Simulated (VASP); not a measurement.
# MoSe2 with AM05: from relaxation to properties, part 6 of 10

Aim: relax MoSe2 with AM05, compute its properties on that cell and hold them against experiment. The start is a cell from a database of measured crystal structures.

VASP 6.6.1, plane waves and PAW; the level of theory is named at each step.

So far, gap on the k-mesh (eV): step 2 (full relaxation (AM05)) 1.22; step 3 (second relaxation) 1.26; step 6 (total and projected DOS (AM05)) 1.19; step 7 (zone-centre phonons (AM05)) 1.26. The relaxed cell has a = 3.265, c = 13.769 Å (conventional setting).

The database entry behind the starting cell has ideal inner coordinates that were not refined, so it need not match the best structure at ambient conditions.

### 8. Response to an electric field (AM05)

Level of this step: AM05; plane waves and PAW (Mo_sv, Se) (VASP).

The response to a static field gives the electronic dielectric tensor and the Born charges. It needs tightly converged orbitals, hence the small EDIFF.

INCAR

```
SYSTEM = MoSe2
PREC = Accurate
ENCUT = 400
EDIFF = 1E-08
NELM = 100
ISMEAR = 0
SIGMA = 0.01
LREAL = .FALSE.
ALGO = Normal
GGA = AM
NBANDS = 32
LORBIT = 11
LWAVE = .FALSE.
LCHARG = .FALSE.
KPAR = 4
LEPSILON = .TRUE.
```

POSCAR

```
MoSe2
1.0
    3.2649915246      0.0000000000      0.0000000000
   -1.6324957624      2.8275656034      0.0000000000
    0.0000000000      0.0000000000     13.7693062551
Mo Se
2 4
Direct
    0.3333333333      0.6666666667      0.2500000000
    0.6666666667      0.3333333333      0.7500000000
    0.3333333333      0.6666666667      0.6292567208
    0.6666666667      0.3333333333      0.1292567208
    0.3333333333      0.6666666667      0.8707432792
    0.6666666667      0.3333333333      0.3707432792
```

KPOINTS

```
Automatic mesh
0
Gamma
9 9 2
0 0 0
```

The projector-augmented-wave data sets are Mo_sv and Se (PBE family, release 64).

Command:

```
$ mpirun -np 4 vasp_std
```

The log of the run:

```text
[... set-up lines as in an earlier step ...]
 entering main loop
       N       E                     dE             d eps       ncg     rms          rms(c)
DAV:   1     0.368577034543E+03    0.36858E+03   -0.25475E+04  1776   0.123E+03
DAV:   2    -0.247130712312E+02   -0.39329E+03   -0.38236E+03  1944   0.332E+02
DAV:   3    -0.434393611401E+02   -0.18726E+02   -0.18566E+02  1968   0.644E+01
DAV:   4    -0.437918624998E+02   -0.35250E+00   -0.35125E+00  1928   0.848E+00
DAV:   5    -0.437982085784E+02   -0.63461E-02   -0.63439E-02  1992   0.103E+00    0.271E+01
DAV:   6    -0.424278687450E+02    0.13703E+01   -0.13020E+01  1688   0.195E+01    0.748E+00
DAV:   7    -0.420924744699E+02    0.33539E+00   -0.83788E+00  1720   0.134E+01    0.696E+00
DAV:   8    -0.417210804790E+02    0.37139E+00   -0.13662E+00  1872   0.623E+00    0.173E+00
DAV:   9    -0.417227817225E+02   -0.17012E-02   -0.13010E-01  1928   0.172E+00    0.992E-01
DAV:  10    -0.417190060817E+02    0.37756E-02   -0.24360E-02  1864   0.946E-01    0.131E-01
DAV:  11    -0.417193432083E+02   -0.33713E-03   -0.10578E-03  1976   0.163E-01    0.491E-02
DAV:  12    -0.417194200793E+02   -0.76871E-04   -0.32345E-04  1920   0.101E-01    0.230E-02
DAV:  13    -0.417194634612E+02   -0.43382E-04   -0.81481E-05  1760   0.405E-02    0.149E-02
DAV:  14    -0.417194703164E+02   -0.68553E-05   -0.21975E-05  1920   0.218E-02    0.547E-03
DAV:  15    -0.417194705286E+02   -0.21216E-06   -0.49275E-07  1704   0.313E-03    0.524E-03
DAV:  16    -0.417194705924E+02   -0.63784E-07   -0.59449E-07  1800   0.374E-03    0.142E-03
DAV:  17    -0.417194706131E+02   -0.20687E-07   -0.68089E-08  1840   0.124E-03    0.207E-04
DAV:  18    -0.417194706193E+02   -0.61882E-08   -0.23451E-09  1104   0.265E-04
   1 F= -.41719471E+02 E0= -.41719471E+02  d E =-.309866E-46
 Linear response reoptimize wavefunctions to high precision
DAV:   1    -0.417194706215E+02   -0.22601E-08   -0.70116E-10  1080   0.132E-04
DAV:   2    -0.417194706216E+02   -0.47294E-10   -0.86914E-11   968   0.480E-05
 Linear response G [H, r] |phi>, progress :
  Direction:   1
       N       E                     dE             d eps       ncg     rms
RMM:   1    -0.270458688248E+03   -0.27046E+03    0.44202E+02  2663   0.216E+02
RMM:   2    -0.246110166419E+03    0.24349E+02   -0.14653E+02  2410   0.516E+01
RMM:   3    -0.247951545512E+03   -0.18414E+01   -0.11463E+01  2913   0.121E+01
RMM:   4    -0.248088033421E+03   -0.13649E+00   -0.10765E+00  3022   0.273E+00
RMM:   5    -0.248093920435E+03   -0.58870E-02   -0.10119E-01  3126   0.875E-01
RMM:   6    -0.248095269973E+03   -0.13495E-02   -0.14183E-02  3169   0.304E-01
RMM:   7    -0.248095436485E+03   -0.16651E-03   -0.19655E-03  3236   0.683E-02
RMM:   8    -0.248095456422E+03   -0.19937E-04   -0.15520E-04  3315   0.229E-02
RMM:   9    -0.248095449922E+03    0.65003E-05   -0.57596E-05  3345   0.915E-03
RMM:  10    -0.248095449227E+03    0.69477E-06   -0.15708E-04  3271   0.420E-03
RMM:  11    -0.248095448389E+03    0.83833E-06   -0.84832E-05  3232   0.234E-03
RMM:  12    -0.248095448202E+03    0.18683E-06   -0.27618E-05  3202   0.163E-03
RMM:  13    -0.248095448269E+03   -0.67410E-07   -0.15371E-05  3021   0.130E-03
RMM:  14    -0.248095448227E+03    0.41681E-07    0.23718E-06  2833   0.117E-03
RMM:  15    -0.248095448214E+03    0.13185E-07   -0.88633E-06  2643   0.111E-03
RMM:  16    -0.248095448227E+03   -0.12241E-07    0.13031E-05  2591   0.108E-03
RMM:  17    -0.248095448354E+03   -0.12732E-06    0.99761E-07  2566   0.107E-03
 Linear response G [H, r] |phi>, progress :
  Direction:   2
       N       E                     dE             d eps       ncg     rms
RMM:   1    -0.276134417808E+03   -0.27613E+03    0.33664E+02  2716   0.218E+02
RMM:   2    -0.259590241083E+03    0.16544E+02   -0.15400E+02  2463   0.513E+01
RMM:   3    -0.261758025179E+03   -0.21678E+01   -0.14165E+01  2858   0.123E+01
RMM:   4    -0.261704017868E+03    0.54007E-01   -0.13211E+00  3092   0.287E+00
RMM:   5    -0.261699876310E+03    0.41416E-02   -0.11248E-01  3202   0.897E-01
RMM:   6    -0.261700820401E+03   -0.94409E-03   -0.13437E-02  3191   0.302E-01
RMM:   7    -0.261700905508E+03   -0.85107E-04   -0.40027E-03  3236   0.695E-02
RMM:   8    -0.261700992788E+03   -0.87280E-04   -0.99747E-04  3383   0.221E-02
RMM:   9    -0.261701036815E+03   -0.44026E-04   -0.27218E-04  3378   0.883E-03
RMM:  10    -0.261701048780E+03   -0.11966E-04   -0.51207E-05  3313   0.429E-03
RMM:  11    -0.261701050548E+03   -0.17678E-05    0.88441E-05  3253   0.244E-03
RMM:  12    -0.261701050816E+03   -0.26801E-06    0.13577E-05  3204   0.175E-03
RMM:  13    -0.261701050646E+03    0.17025E-06   -0.30661E-05  3011   0.144E-03
RMM:  14    -0.261701050608E+03    0.38197E-07    0.19584E-05  2863   0.132E-03
RMM:  15    -0.261701050663E+03   -0.55166E-07   -0.14445E-05  2690   0.127E-03
RMM:  16    -0.261701050581E+03    0.82478E-07    0.12018E-05  2616   0.124E-03
RMM:  17    -0.261701050482E+03    0.98260E-07    0.28895E-05  2570   0.123E-03
 Linear response G [H, r] |phi>, progress :
  Direction:   3
       N       E                     dE             d eps       ncg     rms
RMM:   1    -0.272047061597E+03   -0.27205E+03    0.54143E+02  2737   0.222E+02
RMM:   2    -0.253424357547E+03    0.18623E+02   -0.16419E+02  2436   0.489E+01
RMM:   3    -0.255564207375E+03   -0.21398E+01   -0.15137E+01  2814   0.123E+01
RMM:   4    -0.255712088883E+03   -0.14788E+00   -0.13026E+00  2876   0.297E+00
RMM:   5    -0.255722606128E+03   -0.10517E-01   -0.13917E-01  3025   0.930E-01
RMM:   6    -0.255723721890E+03   -0.11158E-02   -0.11879E-02  3020   0.301E-01
RMM:   7    -0.255723781788E+03   -0.59898E-04   -0.68737E-04  3100   0.667E-02
RMM:   8    -0.255723787745E+03   -0.59571E-05    0.14189E-04  3023   0.218E-02
RMM:   9    -0.255723796155E+03   -0.84099E-05    0.80273E-05  3088   0.864E-03
RMM:  10    -0.255723797193E+03   -0.10377E-05    0.25292E-04  2925   0.342E-03
RMM:  11    -0.255723796726E+03    0.46674E-06    0.23818E-05  2918   0.200E-03
RMM:  12    -0.255723797478E+03   -0.75235E-06    0.52645E-05  2855   0.144E-03
RMM:  13    -0.255723797395E+03    0.83566E-07    0.80821E-05  2602   0.122E-03
RMM:  14    -0.255723797251E+03    0.14382E-06    0.48868E-05  2435   0.113E-03
RMM:  15    -0.255723797215E+03    0.36093E-07    0.92453E-05  2340   0.109E-03
RMM:  16    -0.255723797419E+03   -0.20409E-06    0.44366E-05  2298   0.107E-03
RMM:  17    -0.255723797207E+03    0.21232E-06    0.65596E-05  2302   0.106E-03
 Linear response to external field (no local field effect), progress :
  Direction:   1
       N       E                     dE             d eps       ncg     rms          rms(c)
[...]
RMM:  13    -0.533529564949E+01   -0.14140E-08   -0.89969E-07  1210   0.126E-04
RMM:  14    -0.533529564900E+01    0.49004E-09    0.48547E-07  1160   0.125E-04
 change of polarisation eV/A/(eV/A) component  1 :    10.671    -0.925    -0.000
 dielectric tensor                  component  1 :    16.190    -1.316    -0.000
 Linear response to external field (no local field effect), progress :
  Direction:   2
       N       E                     dE             d eps       ncg     rms          rms(c)
RMM:   1    -0.496656926749E+01   -0.49666E+01   -0.30373E+01  3414   0.803E+00
RMM:   2    -0.537113689322E+01   -0.40457E+00   -0.35019E-01  2544   0.152E+00
RMM:   3    -0.538091304664E+01   -0.97762E-02   -0.35187E-02  2630   0.320E-01
RMM:   4    -0.538125808010E+01   -0.34503E-03   -0.15041E-03  2760   0.674E-02
RMM:   5    -0.538128312733E+01   -0.25047E-04   -0.10144E-04  2744   0.167E-02
RMM:   6    -0.538128490822E+01   -0.17809E-05   -0.63542E-06  2626   0.431E-03
RMM:   7    -0.538128501265E+01   -0.10443E-06   -0.23508E-08  2342   0.113E-03
RMM:   8    -0.538128501589E+01   -0.32467E-08    0.39924E-07  2111   0.408E-04
RMM:   9    -0.538128501939E+01   -0.34936E-08   -0.24614E-06  1810   0.207E-04
RMM:  10    -0.538128501698E+01    0.24068E-08    0.35585E-07  1435   0.155E-04
RMM:  11    -0.538128501541E+01    0.15704E-08   -0.37916E-07  1302   0.144E-04
RMM:  12    -0.538128501573E+01   -0.32227E-09    0.15089E-06  1210   0.143E-04
RMM:  13    -0.538128501736E+01   -0.16235E-08   -0.47718E-07  1197   0.142E-04
 change of polarisation eV/A/(eV/A) component  2 :    -0.925    10.763    -0.000
 dielectric tensor                  component  2 :    -1.316    16.321    -0.000
 Linear response to external field (no local field effect), progress :
  Direction:   3
       N       E                     dE             d eps       ncg     rms          rms(c)
RMM:   1    -0.288630063893E+01   -0.28863E+01   -0.13618E+01  3240   0.721E+00
RMM:   2    -0.309749738914E+01   -0.21120E+00   -0.15841E-01  2456   0.124E+00
RMM:   3    -0.310117158788E+01   -0.36742E-02   -0.12702E-02  2576   0.235E-01
RMM:   4    -0.310137432429E+01   -0.20274E-03   -0.84626E-04  2668   0.534E-02
RMM:   5    -0.310138786517E+01   -0.13541E-04   -0.67833E-05  2730   0.138E-02
RMM:   6    -0.310138874853E+01   -0.88336E-06   -0.43239E-06  2362   0.351E-03
RMM:   7    -0.310138882006E+01   -0.71529E-07    0.25705E-07  2139   0.102E-03
RMM:   8    -0.310138882297E+01   -0.29108E-08   -0.13612E-07  1983   0.346E-04
RMM:   9    -0.310138882154E+01    0.14239E-08   -0.47994E-07  1635   0.191E-04
RMM:  10    -0.310138882090E+01    0.64635E-09   -0.69358E-07  1364   0.157E-04
RMM:  11    -0.310138882333E+01   -0.24356E-08   -0.83996E-07  1237   0.150E-04
RMM:  12    -0.310138882263E+01    0.70296E-09   -0.90664E-07  1215   0.149E-04
RMM:  13    -0.310138882306E+01   -0.42441E-09   -0.85942E-07  1217   0.149E-04
 change of polarisation eV/A/(eV/A) component  3 :    -0.000    -0.000     6.203
 dielectric tensor                  component  3 :    -0.000    -0.000     9.830
 Linear response to external field, progress :
  Direction:   1
       N       E                     dE             d eps       ncg     rms          rms(c)
RMM:   1    -0.490840856148E+01   -0.49084E+01   -0.30477E+01  7011   0.787E+00
RMM:   2    -0.534773583944E+01   -0.43933E+00   -0.37713E-01  5233   0.153E+00    0.433E+00
RMM:   3    -0.517299894567E+01    0.17474E+00   -0.22722E-01  5211   0.236E+00    0.229E+00
RMM:   4    -0.529436407910E+01   -0.12137E+00   -0.15017E-01  5299   0.221E+00    0.444E-01
RMM:   5    -0.534072358529E+01   -0.46360E-01   -0.53687E-03  5386   0.520E-01    0.641E-02
RMM:   6    -0.534213440860E+01   -0.14108E-02   -0.39173E-03  5532   0.116E-01    0.362E-02
RMM:   7    -0.534251381125E+01   -0.37940E-03    0.17133E-03  5330   0.455E-02    0.147E-02
RMM:   8    -0.534427124125E+01   -0.17574E-02   -0.12833E-05  5440   0.241E-02    0.418E-03
RMM:   9    -0.534458507004E+01   -0.31383E-03   -0.11684E-04  5535   0.829E-03    0.165E-03
RMM:  10    -0.534463468899E+01   -0.49619E-04    0.32570E-05  5660   0.329E-03    0.512E-04
RMM:  11    -0.534469059068E+01   -0.55902E-04   -0.12418E-05  5566   0.123E-03    0.172E-04
RMM:  12    -0.534469593025E+01   -0.53396E-05   -0.92713E-06  5906   0.485E-04    0.681E-05
RMM:  13    -0.534469612247E+01   -0.19223E-06    0.61964E-06  5236   0.239E-04    0.229E-05
RMM:  14    -0.534469496150E+01    0.11610E-05    0.26089E-06  3640   0.140E-04    0.656E-06
 change of polarisation eV/A/(eV/A) component  1 :    10.117    -0.213    -0.000
 dielectric tensor                  component  1 :    15.402    -0.303    -0.000
 Linear response to external field, progress :
  Direction:   2
       N       E                     dE             d eps       ncg     rms          rms(c)
RMM:   1    -0.493018255449E+01   -0.49302E+01   -0.30695E+01  7082   0.787E+00
RMM:   2    -0.534830140471E+01   -0.41812E+00   -0.36173E-01  5203   0.151E+00    0.433E+00
RMM:   3    -0.516934970351E+01    0.17895E+00   -0.18975E-01  5161   0.236E+00    0.229E+00
RMM:   4    -0.529497877522E+01   -0.12563E+00   -0.15644E-01  5250   0.221E+00    0.445E-01
RMM:   5    -0.533816573356E+01   -0.43187E-01    0.62681E-03  5401   0.521E-01    0.942E-02
RMM:   6    -0.534338524981E+01   -0.52195E-02   -0.14527E-02  5356   0.136E-01    0.420E-02
RMM:   7    -0.534237497220E+01    0.10103E-02    0.71741E-04  5325   0.560E-02    0.148E-02
RMM:   8    -0.534417314629E+01   -0.17982E-02    0.47651E-04  5576   0.249E-02    0.453E-03
RMM:   9    -0.534455419993E+01   -0.38105E-03   -0.15165E-04  5586   0.770E-03    0.157E-03
RMM:  10    -0.534463091412E+01   -0.76714E-04   -0.34816E-06  5609   0.318E-03    0.690E-04
RMM:  11    -0.534465477358E+01   -0.23859E-04    0.39918E-05  5550   0.117E-03    0.351E-04
RMM:  12    -0.534469642911E+01   -0.41656E-04   -0.72959E-07  5551   0.871E-04    0.964E-05
RMM:  13    -0.534469868145E+01   -0.22523E-05   -0.68624E-06  5486   0.284E-04    0.365E-05
RMM:  14    -0.534469686623E+01    0.18152E-05   -0.27883E-06  4340   0.170E-04    0.130E-05
RMM:  15    -0.534469679871E+01    0.67525E-07   -0.26006E-06  2889   0.125E-04    0.510E-06
 change of polarisation eV/A/(eV/A) component  2 :    -0.208    10.117    -0.000
 dielectric tensor                  component  2 :    -0.296    15.402    -0.000
 Linear response to external field, progress :
  Direction:   3
       N       E                     dE             d eps       ncg     rms          rms(c)
RMM:   1    -0.288630063893E+01   -0.28863E+01   -0.13618E+01  3240   0.721E+00
RMM:   2    -0.309749761133E+01   -0.21120E+00   -0.15840E-01  2459   0.124E+00    0.425E+00
RMM:   3    -0.185740755919E+01    0.12401E+01   -0.57287E+00  2705   0.525E+00    0.123E+00
RMM:   4    -0.176424018351E+01    0.93167E-01   -0.46667E-01  2596   0.148E+00    0.731E-01
RMM:   5    -0.179322506657E+01   -0.28985E-01   -0.55236E-02  2357   0.793E-01    0.212E-01
RMM:   6    -0.181318654938E+01   -0.19961E-01   -0.12189E-02  2603   0.278E-01    0.125E-01
RMM:   7    -0.182509083074E+01   -0.11904E-01   -0.21719E-03  2412   0.145E-01    0.162E-02
RMM:   8    -0.182501134633E+01    0.79484E-04   -0.36523E-04  2651   0.343E-02    0.950E-03
RMM:   9    -0.182541627158E+01   -0.40493E-03    0.14796E-05  2572   0.158E-02    0.417E-03
RMM:  10    -0.182562927790E+01   -0.21301E-03   -0.39281E-06  2573   0.830E-03    0.210E-03
RMM:  11    -0.182557400562E+01    0.55272E-04    0.16593E-05  2728   0.331E-03    0.957E-04
RMM:  12    -0.182559039883E+01   -0.16393E-04    0.56898E-06  2589   0.178E-03    0.430E-04
RMM:  13    -0.182558269377E+01    0.77051E-05    0.50977E-06  2639   0.816E-04    0.812E-05
RMM:  14    -0.182558087717E+01    0.18166E-05   -0.56339E-06  2606   0.262E-04    0.462E-05
RMM:  15    -0.182557911355E+01    0.17636E-05   -0.23337E-06  2382   0.178E-04    0.410E-05
RMM:  16    -0.182557870383E+01    0.40972E-06   -0.27438E-06  1896   0.108E-04    0.624E-06
 change of polarisation eV/A/(eV/A) component  3 :    -0.000    -0.000     3.395
 dielectric tensor                  component  3 :    -0.000    -0.000     5.832
 Born effective charges drift removed
```

Wall time 7.1 min (4 MPI ranks of Intel Xeon Platinum 8375C at 2.90GHz (Ice Lake), shared host); peak memory 2 GiB; 28 min of CPU time.

Parts of OUTCAR (step 8):

```text
   k-points           NKPTS =     24   k-points in BZ     NKDIM =     24   number of bands    NBANDS=     32

   NELECT =      52.0000    total number of electrons

  Total       -0.0365901     -0.0365901      0.0591932      0.0000000      0.0000000      0.0000000
  in kB       -0.4611762     -0.4611762      0.7460627      0.0000000      0.0000000      0.0000000
  external PRESSURE =      -0.0587632 kB  Pullay stress =       0.0000000 kB

 POSITION                                       TOTAL-FORCE (eV/Angst)
 -----------------------------------------------------------------------------------
     -0.00000      1.88504      3.44233        -0.000000      0.000000      0.000000
      1.63250      0.94252     10.32698         0.000000     -0.000000      0.000000
     -0.00000      1.88504      8.66443        -0.000000     -0.000000     -0.001756
      1.63250      0.94252      1.77978         0.000000      0.000000     -0.001756
     -0.00000      1.88504     11.98953        -0.000000     -0.000000      0.001756
      1.63250      0.94252      5.10488         0.000000      0.000000      0.001756
 -----------------------------------------------------------------------------------
    total drift:                               -0.000000      0.000000     -0.000000

 MACROSCOPIC STATIC DIELECTRIC TENSOR (including local field effects in DFT)
 ------------------------------------------------------
          15.402031    -0.000000    -0.000000
          -0.000000    15.402031    -0.000000
          -0.000000     0.000000     5.832396
 ------------------------------------------------------

 BORN EFFECTIVE CHARGES (including local field effects) (in |e|, cummulative output)
 ---------------------------------------------------------------------------------
 ion    1
    1    -1.87632     0.00000     0.00000
    2     0.00000    -1.87632     0.00000
    3     0.00000     0.00000    -0.72700
 ion    2
    1    -1.87632     0.00000     0.00000
    2     0.00000    -1.87632     0.00000
    3    -0.00000     0.00000    -0.72700
 ion    3
    1     0.93816    -0.00000     0.00000
    2    -0.00000     0.93816     0.00000
    3     0.00000    -0.00000     0.36350
 ion    4
    1     0.93816    -0.00000    -0.00000
    2    -0.00000     0.93816    -0.00000
    3     0.00000     0.00000     0.36350
 ion    5
    1     0.93816    -0.00000    -0.00000
    2    -0.00000     0.93816    -0.00000
    3    -0.00000     0.00000     0.36350
 ion    6
    1     0.93816    -0.00000     0.00000
    2    -0.00000     0.93816     0.00000
    3    -0.00000    -0.00000     0.36350

[... 9 parts as in an earlier step ...]

[... 2 further parts left out ...]
```

Numbers from this step:

| Item | Value |
| --- | --- |
| irreducible k-points | 24 |
| Fermi energy | 5.659 eV |
| pressure | -0.005876 GPa |
| conduction bottom at k | 0.2222, 0.1111, 0 |
| least direct gap at k | 0.3333, 0.3333, 0 |
| gap on the k-mesh | 1.259 eV |
| least direct gap on the k-mesh | 1.537 eV |

Electronic dielectric tensor with local fields:

```
15.40  0.00  0.00
 0.00 15.40  0.00
 0.00  0.00  5.83
```

Born effective charge (e), principal values of the symmetric part by kind of site:

```csv
atom,atoms with these values,low,middle,high,mean
Mo1,2,-1.88,-1.88,-0.73,-1.49
Se3,4,0.36,0.94,0.94,0.75
```

In full for Mo1:

```
-1.88  0.00  0.00
 0.00 -1.88  0.00
 0.00  0.00 -0.73
```

The Born charges sum to zero; the printed set may have that rule imposed, so this is no test. The mean dielectric constant is 12.21 here and 12.23 on the 8×8×2 mesh of an earlier step, a measure of its convergence.

[end of part 6 of 10]

[Lines on the potential files, build, host, timing and source positions are cut from VASP's logs without a mark.]

[Logs are printed without paths, hosts, clocks, repeated set-up lines and the standing remarks that a program may print on its own settings, such as how far it seeks lower states.]

[Hosts, paths, dates, database ids (printed as entryN), source tags and the programs' standing remarks are cut or masked in the printed files.]

[In band tables of VASP the shares of atoms and orbitals are scaled to a sum of 1 inside the atoms' spheres.]
